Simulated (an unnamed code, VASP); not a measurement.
# C (Diamond) in two plane-wave programs, part 2 of 2

Aim: how closely do two programs agree when they are given the same cell, functional and k mesh? The cell is taken from a series of runs on this material, whose earlier steps may have relaxed, scaled, displaced or heated it; both programs get it as it stands.

VASP 6.6.1 and the unnamed code.

So far: The starting structure; the unnamed code: G0W0 gap, PBE0 form with 10 % exact exchange.

### 3. VASP: G0W0 gap, PBE0 form with 10 % exact exchange

Level of this step: G0W0 on PBE0; plane waves and PAW (C_GW) (VASP).

The same cell, functional and mesh now go to VASP, with its own data sets.

Lines of VASP's logs that name or quote its potential files are left out.

The run reads the wave functions of an earlier VASP run, which isn't shown here.

INCAR reads:

```
SYSTEM = C
PREC = Accurate
ENCUT = 440
ISMEAR = 0
SIGMA = 0.01
LREAL = .FALSE.
LHFCALC = .TRUE.
AEXX = 0.25
GGA = PE
LASPH = .TRUE.
NBANDS = 56
PRECFOCK = Fast
ALGO = EVGW0
NELMGW = 1
ENCUTGW = 150
NOMEGA = 64
NBANDSGW = 16
LWAVE = .FALSE.
LCHARG = .FALSE.
```

POSCAR reads:

```
C
1.0
    0.0000000000      1.7833700000      1.7833700000
    1.7833700000      0.0000000000      1.7833700000
    1.7833700000      1.7833700000      0.0000000000
C
2
Direct
    0.0000000000      0.0000000000      0.0000000000
    0.2500000000      0.2500000000      0.2500000000
```

KPOINTS reads:

```
Automatic mesh
0
Gamma
10 10 10
0 0 0
```

PAW data sets: C_GW (PBE family, release 64).

The run is started by

```console
$ mpirun -np 8 vasp_std
```

Numbers of over 12 decimals in the logs are rounded to 6 here.

The log of the run:

```text
[banner, memory and clock lines left out]
running    8 mpi-ranks, on    1 nodes
 distrk:  each k-point on    8 cores,    1 groups
 distr:  one band on    1 cores,    8 groups

 POSCAR found type information on POSCAR C
 POSCAR found :  1 types and       2 ions
|                                                                             |
|           W    W    AA    RRRRR   N    N  II  N    N   GGGG   !!!           |
|           W    W   A  A   R    R  NN   N  II  NN   N  G    G  !!!           |
|           W    W  A    A  R    R  N N  N  II  N N  N  G       !!!           |
|           W WW W  AAAAAA  RRRRR   N  N N  II  N  N N  G  GGG   !            |
|           WW  WW  A    A  R   R   N   NN  II  N   NN  G    G                |
|           W    W  A    A  R    R  N    N  II  N    N   GGGG   !!!           |
|                                                                             |
|     For optimal performance we recommend to set                             |
|       NCORE = 2 up to number-of-cores-per-socket                            |
|     NCORE specifies how many cores store one orbital (NPAR=cpu/NCORE).      |
|     This setting can greatly improve the performance of VASP for DFT.       |
|     The default, NCORE=1 might be grossly inefficient on modern             |
|     multi-core architectures or massively parallel machines. Do your [...]  |
|     Unfortunately you need to use the default for GW and RPA                |
|     calculations (for HF NCORE is supported but not extensively tested      |
|     yet).                                                                   |
|                                                                             |

|                                                                             |
|           W    W    AA    RRRRR   N    N  II  N    N   GGGG   !!!           |
|           W    W   A  A   R    R  NN   N  II  NN   N  G    G  !!!           |
|           W    W  A    A  R    R  N N  N  II  N N  N  G       !!!           |
|           W WW W  AAAAAA  RRRRR   N  N N  II  N  N N  G  GGG   !            |
|           WW  WW  A    A  R   R   N   NN  II  N   NN  G    G                |
|           W    W  A    A  R    R  N    N  II  N    N   GGGG   !!!           |
|                                                                             |
|     The default for ENCUTGWSOFT is different in this version of VASP.       |
|     please manually set ENCUTGWSOFT =150 in the INCAR file.                 |
|                                                                             |

 LDA part: xc-table for (Slater+PW92), standard interpolation
 found WAVECAR, reading the header
 POSCAR, INCAR and KPOINTS ok, starting setup
 FFT: planning ... GRIDC
 FFT: planning ... GRID_SOFT
 FFT: planning ... GRID
 reading WAVECAR
 the WAVECAR file was read successfully
 initial charge from wavefunction

 The Fermi energy was updated, please check that it is located mid-gap
 values below the HOMO (VB) or above the LUMO (CB) will cause erroneous energies
 E-fermi :  11.8047

 calculate exact exchange contribution
 the WAVEDER file was read successfully
energies w=
    0.000    0.000    0.923    0.000    1.843    0.000    2.760    0.000
    3.670    0.000    4.572    0.000    5.466    0.000    6.349    0.000
    7.221    0.000    8.081    0.000    8.930    0.000    9.766    0.000
   10.592    0.000   11.406    0.000   12.209    0.000   13.004    0.000
   13.790    0.000   14.569    0.000   15.343    0.000   16.112    0.000
   16.878    0.000   17.643    0.000   18.408    0.000   19.175    0.000
   19.947    0.000   20.725    0.000   21.511    0.000   22.308    0.000
   23.117    0.000   23.942    0.000   24.786    0.000   25.651    0.000
   26.542    0.000   27.461    0.000   28.413    0.000   29.403    0.000
   30.436    0.000   31.518    0.000   32.657    0.000   33.859    0.000
   35.135    0.000   36.494    0.000   37.950    0.000   39.516    0.000
   41.212    0.000   43.056    0.000   45.077    0.000   47.304    0.000
   49.775    0.000   52.540    0.000   55.659    0.000   59.208    0.000
   63.291    0.000   68.042    0.000   73.644    0.000   80.351    0.000
   88.527    0.000   98.714    0.000  111.748    0.000  129.004    0.000
  152.897    0.000  188.108    0.000  245.052    0.000  352.537    0.000
 responsefunction array rank=      64
 LDA part: xc-table for (Slater+PW92), standard interpolation

 allocating   8 responsefunctions rank=    64
[...]
performed       2364000 updates of chi_q(r,r)
 total number of BLAS operations         59.18 Gflops
NQ=   4    0.3000    0.0000    0.0000,
|.........|.........|.........|.........|.........|.........|.........|.........
 performed       3296000 updates of chi_q(r,r)
 total number of BLAS operations         74.96 Gflops
NQ=   5    0.4000    0.0000    0.0000,
|.........|.........|.........|.........|.........|.........|.........|.........
 performed       4228000 updates of chi_q(r,r)
 total number of BLAS operations         90.73 Gflops
NQ=   6    0.5000    0.0000    0.0000,
|.........|.........|.........|.........|.........|.........|.........|.........
 performed       4973000 updates of chi_q(r,r)
[...]
|.........|.........|.........|.........|.........|.........|.........|.........
 performed      24458000 updates of chi_q(r,r)
 total number of BLAS operations        483.63 Gflops
[... 8 lines left out ...]
NQ=  22   -0.2000    0.2000    0.0000,
|.........|.........|.........|.........|.........|.........|.........|.........
 performed      29023000 updates of chi_q(r,r)
 total number of BLAS operations        561.92 Gflops
NQ=  23    0.3000    0.3000    0.0000,
|.........|.........|.........|.........|.........|.........|.........|.........
 performed      29919000 updates of chi_q(r,r)
 total number of BLAS operations        581.31 Gflops
NQ=  24    0.4000    0.3000    0.0000,
|.........|.........|.........|.........|.........|.........|.........|.........
 performed      31560000 updates of chi_q(r,r)
 total number of BLAS operations        611.57 Gflops
NQ=  25    0.5000    0.3000    0.0000,
|.........|.........|.........|.........|.........|.........|.........|.........
 performed      33201000 updates of chi_q(r,r)
 total number of BLAS operations        639.36 Gflops
NQ=  26   -0.4000    0.3000    0.0000,
|.........|.........|.........|.........|.........|.........|.........|.........
 performed      34842000 updates of chi_q(r,r)
 total number of BLAS operations        672.19 Gflops
NQ=  27   -0.3000    0.3000    0.0000,
|.........|.........|.........|.........|.........|.........|.........|.........
 performed      36125000 updates of chi_q(r,r)
 total number of BLAS operations        693.92 Gflops
NQ=  28    0.4000    0.4000    0.0000,
|.........|.........|.........|.........|.........|.........|.........|.........
 performed      37021000 updates of chi_q(r,r)
 total number of BLAS operations        707.80 Gflops
NQ=  29    0.5000    0.4000    0.0000,
|.........|.........|.........|.........|.........|.........|.........|.........
 performed      38662000 updates of chi_q(r,r)
 total number of BLAS operations        730.97 Gflops
NQ=  30   -0.4000    0.4000    0.0000,
|.........|.........|.........|.........|.........|.........|.........|.........
 performed      39945000 updates of chi_q(r,r)
 total number of BLAS operations        754.62 Gflops
NQ=  31    0.5000    0.5000    0.0000,
|.........|.........|.........|.........|.........|.........|.........|.........
 performed      40610000 updates of chi_q(r,r)
 total number of BLAS operations        763.13 Gflops
NQ=  32    0.3000    0.2000    0.1000,
|.........|.........|.........|.........|.........|.........|.........|.........
 performed      42445000 updates of chi_q(r,r)
 total number of BLAS operations        798.39 Gflops
NQ=  33    0.4000    0.2000    0.1000,
|.........|.........|.........|.........|.........|.........|.........|.........
 performed      44653000 updates of chi_q(r,r)
 total number of BLAS operations        840.80 Gflops
NQ=  34    0.5000    0.2000    0.1000,
|.........|.........|.........|.........|.........|.........|.........|.........
 performed      46861000 updates of chi_q(r,r)
 total number of BLAS operations        881.49 Gflops
NQ=  35   -0.4000    0.2000    0.1000,
|.........|.........|.........|.........|.........|.........|.........|.........
 performed      48581000 updates of chi_q(r,r)
 total number of BLAS operations        908.14 Gflops
NQ=  36    0.4000    0.3000    0.1000,
|.........|.........|.........|.........|.........|.........|.........|.........
 performed      50416000 updates of chi_q(r,r)
 total number of BLAS operations        941.97 Gflops
NQ=  37    0.5000    0.3000    0.1000,
|.........|.........|.........|.........|.........|.........|.........|.........
 performed      52624000 updates of chi_q(r,r)
 total number of BLAS operations        980.99 Gflops
NQ=  38   -0.4000    0.3000    0.1000,
|.........|.........|.........|.........|.........|.........|.........|.........
 performed      54832000 updates of chi_q(r,r)
 total number of BLAS operations       1016.76 Gflops
NQ=  39   -0.3000    0.3000    0.1000,
|.........|.........|.........|.........|.........|.........|.........|.........
 performed      57040000 updates of chi_q(r,r)
 total number of BLAS operations       1052.53 Gflops
NQ=  40   -0.2000    0.3000    0.1000,
|.........|.........|.........|.........|.........|.........|.........|.........
 performed      58760000 updates of chi_q(r,r)
 total number of BLAS operations       1081.66 Gflops
NQ=  41    0.5000    0.4000    0.1000,
|.........|.........|.........|.........|.........|.........|.........|.........
 performed      60595000 updates of chi_q(r,r)
 total number of BLAS operations       1112.72 Gflops
NQ=  42   -0.4000    0.4000    0.1000,
|.........|.........|.........|.........|.........|.........|.........|.........
 performed      62803000 updates of chi_q(r,r)
 total number of BLAS operations       1151.74 Gflops
NQ=  43   -0.3000    0.4000    0.1000,
|.........|.........|.........|.........|.........|.........|.........|.........
 performed      64523000 updates of chi_q(r,r)
 total number of BLAS operations       1184.79 Gflops
NQ=  44   -0.4000    0.5000    0.1000,
|.........|.........|.........|.........|.........|.........|.........|.........
 performed      65809000 updates of chi_q(r,r)
 total number of BLAS operations       1202.95 Gflops
NQ=  45   -0.4000    0.4000    0.2000,
|.........|.........|.........|.........|.........|.........|.........|.........
 performed      67644000 updates of chi_q(r,r)
 total number of BLAS operations       1238.20 Gflops
NQ=  46   -0.3000    0.4000    0.2000,
|.........|.........|.........|.........|.........|.........|.........|.........
 performed      69364000 updates of chi_q(r,r)
 total number of BLAS operations       1267.33 Gflops
NQ=  47   -0.3000    0.5000    0.2000,
|.........|.........|.........|.........|.........|.........|.........|.........
 performed      70650000 updates of chi_q(r,r)
 total number of BLAS operations       1289.11 Gflops
 resolving degeneracies of screened two electron integrals

 calculate QP shifts <psi_nk| G(iteration)W_0 |psi_nk>: iteration 1
 entering main loop
```

Parts of OUTCAR (step 3):

```text
ion  position               nearest neighbor table
   1  0.000  0.000  0.000-   2 1.54   2 1.54   2 1.54   2 1.54
   2  0.250  0.250  0.250-   1 1.54   1 1.54   1 1.54   1 1.54

  LATTYP: Found a face centered cubic cell.
 ALAT       =     3.5667400000

 Subroutine GETGRP returns: Found 48 space group operations
 (whereof 24 operations were pure point group operations)

The static configuration has the point symmetry T_d .
 The point group associated with its full space group is O_h .

 Found     47 irreducible k-points:

   k-points           NKPTS =     47   k-points in BZ     NKDIM =   1000   number of bands    NBANDS=     56

   dimension x,y,z NGX =    18 NGY =   18 NGZ =   18
   dimension x,y,z NGXF=    36 NGYF=   36 NGZF=   36

   ENCUT  =  440.0 eV  32.34 Ry    5.69 a.u.   4.31  4.31  4.31*2*pi/ulx,y,z

   NELECT =       8.0000    total number of electrons

  energy-cutoff  :      440.00
  volume of cell :       11.34
      direct lattice vectors                 reciprocal lattice vectors
     0.000000000  1.783370000  1.783370000    -0.280368067  0.280368067  0.280368067
     1.783370000  0.000000000  1.783370000     0.280368067 -0.280368067  0.280368067
     1.783370000  1.783370000  0.000000000     0.280368067  0.280368067 -0.280368067

 k-points in reciprocal lattice and weights: Automatic mesh
   0.00000000  0.00000000  0.00000000       0.001
   0.10000000  0.00000000  0.00000000       0.008
   0.20000000  0.00000000  0.00000000       0.008
   0.30000000  0.00000000  0.00000000       0.008
   0.40000000  0.00000000  0.00000000       0.008
   0.50000000  0.00000000  0.00000000       0.004
   0.10000000  0.10000000  0.00000000       0.006
   0.20000000  0.10000000  0.00000000       0.024
   0.30000000  0.10000000  0.00000000       0.024
[...]
-0.30000000  0.40000000  0.20000000       0.024
  -0.30000000  0.50000000  0.20000000       0.012

 E-fermi :  11.8047

 QP shifts <psi_nk| G(iteration)W_0 |psi_nk>: iteration 1
 for sc-GW calculations column KS-energies equals QP-energies in previous step
 and V_xc(KS)=  KS-energies - (<T + V_ion + V_H > + <T+V_H+V_ion>^1  + <V_x>^1)
 k-point   1 :       0.0000    0.0000    0.0000
  band No.  KS-energies  QP-energies   sigma(KS)   V_xc(KS)     V^pw_x(r,r')   Z            occupation Imag(sigma)
      1     -14.8163     -14.3634     -17.2925     -17.8730     -25.4463       0.7800       2.0000       1.1550
      2       8.7704       8.9244     -17.5248     -17.7056     -19.1876       0.8520       2.0000       0.0441
      3       8.7704       8.9244     -17.5248     -17.7056     -19.1876       0.8520       2.0000       0.0441
      4       8.7704       8.9244     -17.5248     -17.7056     -19.1876       0.8520       2.0000       0.0441
      5      16.4771      16.8118     -13.8842     -14.2783      -9.2808       0.8494       0.0000      -0.0672
      6      16.4771      16.8118     -13.8842     -14.2783      -9.2808       0.8494       0.0000      -0.0672
      7      16.4771      16.8118     -13.8842     -14.2783      -9.2808       0.8494       0.0000      -0.0672
      8      24.7942      24.7949     -14.5019     -14.5027      -7.7104       0.8047       0.0000      -0.1445
    ...

 k-point   2 :       0.1000    0.0000    0.0000
  band No.  KS-energies  QP-energies   sigma(KS)   V_xc(KS)     V^pw_x(r,r')   Z            occupation Imag(sigma)
      1     -14.5171     -14.0639     -17.2873     -17.8691     -25.3768       0.7791       2.0000       1.1211
      2       6.9593       7.0890     -17.3175     -17.4707     -19.3439       0.8467       2.0000       0.0515
      3       8.2951       8.4489     -17.4531     -17.6339     -19.2058       0.8510       2.0000       0.0458
      4       8.2951       8.4489     -17.4531     -17.6339     -19.2058       0.8510       2.0000       0.0458
      5      17.1124      17.4447     -13.9469     -14.3390      -9.2020       0.8474       0.0000      -0.0703
      6      17.1124      17.4447     -13.9469     -14.3390      -9.2020       0.8474       0.0000      -0.0703
      7      17.4553      17.7504     -14.0441     -14.3923      -9.2938       0.8473       0.0000      -0.0711
      8      25.0559      25.0683     -14.3868     -14.4022      -7.5434       0.8030       0.0000      -0.1480
    ...

 k-point   3 :       0.2000    0.0000    0.0000
  band No.  KS-energies  QP-energies   sigma(KS)   V_xc(KS)     V^pw_x(r,r')   Z            occupation Imag(sigma)
      1     -13.6242     -13.1754     -17.2831     -17.8607     -25.1722       0.7770       2.0000       1.0181
      2       3.4109       3.4999     -17.2192     -17.3261     -20.1696       0.8327       2.0000       0.0759
      3       7.3330       7.4826     -17.4006     -17.5771     -19.3929       0.8478       2.0000       0.0504
      4       7.3330       7.4826     -17.4006     -17.5771     -19.3929       0.8478       2.0000       0.0504
      5      18.3507      18.6768     -13.9272     -14.3135      -8.8641       0.8442       0.0000      -0.0779
      6      18.3507      18.6768     -13.9272     -14.3135      -8.8641       0.8442       0.0000      -0.0779
      7      18.7296      18.9370     -14.0708     -14.3167      -9.0006       0.8436       0.0000      -0.0794
      8      25.7711      25.8042     -13.9601     -14.0014      -6.9822       0.8028       0.0000      -0.1596
    ...

 k-point   4 :       0.3000    0.0000    0.0000
  band No.  KS-energies  QP-energies   sigma(KS)   V_xc(KS)     V^pw_x(r,r')   Z            occupation Imag(sigma)
      1     -12.1598     -11.7313     -17.3088     -17.8614     -24.8509       0.7753       2.0000       0.8510
      2      -0.3541      -0.2615     -17.1725     -17.2863     -21.1598       0.8135       2.0000       0.1178
      3       6.4550       6.5962     -17.4206     -17.5877     -19.6623       0.8449       2.0000       0.0553
      4       6.4550       6.5962     -17.4206     -17.5877     -19.6623       0.8449       2.0000       0.0553
      5      19.2364      19.5417     -13.7050     -14.0671      -8.4228       0.8429       0.0000      -0.0834
      6      19.2364      19.5417     -13.7050     -14.0671      -8.4228       0.8429       0.0000      -0.0834
      7      19.4444      19.5674     -14.0816     -14.2278      -8.8005       0.8419       0.0000      -0.0851
      8      26.5990      26.6158     -13.1478     -13.1687      -6.0662       0.8047       0.0000      -0.1732
    ...

[... 4 further parts left out ...]
```

### 4. Side by side

Known differences besides the potentials themselves: exact exchange at q = 0 is treated differently, which shows on coarse meshes; VASP keeps PBE cores, the unnamed code makes them for the functional; fixed occupations in the unnamed code, narrow Gaussian smearing in VASP; the cutoff is 420 eV in the unnamed code and 440 eV in VASP; the unnamed code integrates over frequency by contour deformation, VASP on a grid of NOMEGA points; the unnamed code's G0W0 levels solve the quasiparticle equation, VASP's are linearised. Total energies have different zeros and are not compared.

Compared:

| quantity | unnamed code | VASP | difference |
| --- | --- | --- | --- |
| G0W0 gap on the mesh (eV) | 5.65 | 5.93 | -0.29 |
| Kohn-Sham gap under it (eV) | 4.93 | 6.07 | -1.14 |

### 5. Results

```yaml
difference_in_g0w0_gap_on_the_mesh_g0w0_gap_pbe0_form_with_10_exact_exchange: -0.29 eV
```

The difference in G0W0 gap on the mesh is -0.29 eV (G0W0 gap, PBE0 form with 10 % exact exchange). Part of the difference in the G0W0 gap can come from VASP's linearised levels. Such differences can come from data sets, numerical settings and the points named under the comparisons, not from the functional's error against experiment.

### Correction: the share of exact exchange, and the frequency grid

The two programs did not start from the same functional. The comparison was meant to have 10 % exact exchange, as the headings say and as the unnamed code was given, but the INCAR of VASP's run of step 3 has AEXX = 0.25. That is a valid input, so VASP had no reason to object, and the first comparison says nothing about the programs. The ground state, the empty bands and the GW step all have to be run again with the right share.

The frequency grid is coarse too. NOMEGA = 64 has to cover frequencies up to 353 eV, and near 10 eV its points are 0.83 eV apart. Unless CSHIFT is set, fewer frequencies also mean a wider broadening of the response, and a wide broadening shifts the quasiparticle levels.

The rerun takes more frequencies, sets the end of the grid's dense part (OMEGAMAX), and fixes CSHIFT so that grid and broadening can be tested one at a time. After a fresh ground state and empty bands, the GW step runs with these changes:

```diff
-AEXX = 0.25
+AEXX = 0.1
-NOMEGA = 64
+NOMEGA = 384
+MAXMEM = 1400
+OMEGAMAX = 30
+CSHIFT = 0.2
```

MAXMEM only caps each rank's memory. All runs of the test:

| run | NOMEGA | OMEGAMAX (eV) | CSHIFT (eV) | spacing near 10 eV (eV) | gap (eV) |
| --- | --- | --- | --- | --- | --- |
| first run | 64 | default | default | 0.83 | 5.934 |
| with AEXX mended | 64 | default | default | 0.86 | 5.605 |
| test | 192 | 30 | 0.4 | 0.31 | 5.603 |
| test | 192 | 30 | 0.2 | 0.31 | 5.598 |
| rerun | 384 | 30 | 0.2 | 0.15 | 5.598 |

Doubling the grid from 192 to 384 points moves the gap by under 1 meV. Halving the broadening from 0.4 to 0.2 eV moves it by 5 meV. So the frequency integration is now good to about 0.02 eV. The first run was on 8 MPI ranks of AMD EPYC 7R43 (Zen 3), shared host. The new runs used another build of VASP 6.6.1, on 14 MPI ranks of AMD EPYC (Zen 4) in a virtual machine, shared host.

The quasiparticle gap on this mesh is 5.60 eV, not 5.93 eV: the first set-up put it 0.34 eV (6 %) too high. The smallest direct gap goes from 7.89 to 7.52 eV. The reruns keep the bands, response cutoff and k mesh of the first, so they say nothing about convergence in those.

Beside the unnamed code, whose run is unchanged:

| quantity (eV) | unnamed code | VASP, first | VASP, rerun | difference, first | difference, rerun |
| --- | --- | --- | --- | --- | --- |
| G0W0 gap | 5.65 | 5.93 | 5.60 | -0.29 | +0.05 |
| starting gap | 4.93 | 6.07 | 4.92 | -1.14 | 0.00 |

The two programs' G0W0 gaps were 0.29 eV apart, and now are 0.05 eV apart. Most of the first difference came from VASP's set-up.

[Lines on the potential files, build, host, timing and source positions are cut from VASP's logs without a mark.]

[Logs are printed without paths, hosts, clocks, repeated set-up lines and the standing remarks that a program may print on its own settings, such as how far it seeks lower states.]

[Hosts, paths, dates, database ids (printed as entryN), source tags and the programs' standing remarks are cut or masked in the printed files.]
